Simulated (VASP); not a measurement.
Mg3H8, 11 atoms in the cell. The structure is hexagonal, space group P-6m2 (No. 187). Conventional cell: a = 4.806 Å, b = 4.806 Å, c = 5.775 Å, α = 90.00°, β = 90.00°, γ = 120.00°. Mg (site symmetry 3m) has 5 H at 1.41 to 1.74 Å within 1.9 Å. Within 3.5 Å of Mg (site symmetry -6m2) lie 18 H at 2.51 to 3.45 Å and 6 Mg at 3.14 Å. H (site symmetry mm2) has 1 H at 1.01 Å within 1.4 Å. Within 1.5 Å of H (site symmetry -6m2) lie 3 H at 1.01 Å and 2 Mg at 1.41 Å. H (site symmetry mm2) has 2 H at 1.17 Å within 1.6 Å. H (site symmetry -6m2) has 2 Mg at 1.48 Å within 2.0 Å. The cell was built from a structure type or drawn by symmetry, and may not be a known phase.

```yaml
Program: VASP 6.6.1
Task: relaxation of cell and atoms
Functional: PBE
Potentials_or_basis: VASP PAW PBE potentials, release 64 (Mg_sv, H)
Cutoff: 600 eV
k_mesh: 6 × 6 × 4
Occupations: gaussian, width 0.1 eV
Spin: no spin polarisation
Dipole_correction: no
Further_INCAR_settings: ALGO = Normal; EDIFF = 1e-07; IBRION = 2; EDIFFG = -0.04; NSW = 90; ISIF = 3
```

Potentials or basis: VASP PAW PBE potentials, release 64 (Mg_sv, H).

The run is started by

```console
$ cat potpaw_PBE.64/Mg_sv/POTCAR potpaw_PBE.64/H/POTCAR > POTCAR
$ mpirun -np 1 vasp_std > vasp.out
```

Hardware: 1 thread of Intel(R) Xeon(R) 6975P-C (Granite Rapids), with other jobs on the host.

Problem. Estimate the wall time of this run.

Solution. Run time: 17 min on 1 thread of Intel(R) Xeon(R) 6975P-C (Granite Rapids), on a shared host, peak memory 0.3 GiB. Counts: scf iterations 301, k points 21, ion steps 30.

A second look at the settings:

A setting needs another look in the VASP run above. ENCUT = 600 eV leaves little margin over the default cutoff (ENMAX) of the Mg_sv potential. An incomplete basis shows most in the stress, where it acts as a false pressure (Pulay stress), and so also in a relaxed cell. The usual choice for stresses is about 1.3 times the largest ENMAX.

So the calculation was run again with this line in the INCAR, all else as before:

```
ENCUT = 650
```

|  | first run | second run |
| --- | --- | --- |
| relaxed volume per atom (Å³) | 10.40 | 10.52 |
| relaxed length of the third cell vector (Å) | 7.039 | 7.189 |

With the change the relaxed volume per atom grows by 0.12 Å³ (1.2 %). As far as this setting goes, the second run's values are the better ones. But the second run ends far from its input cell, whose plane waves it kept, so it should be relaxed again from there. The other settings and the input cell are as before, and weren't tested. The table's cell vectors are those of the input file, which needn't be the axes named or drawn above.

Both runs used VASP 6.6.1, the later one in a build with local bug fixes that don't change this comparison. The second took 24 min on one core of an Intel Xeon 6975P-C, on a shared host.
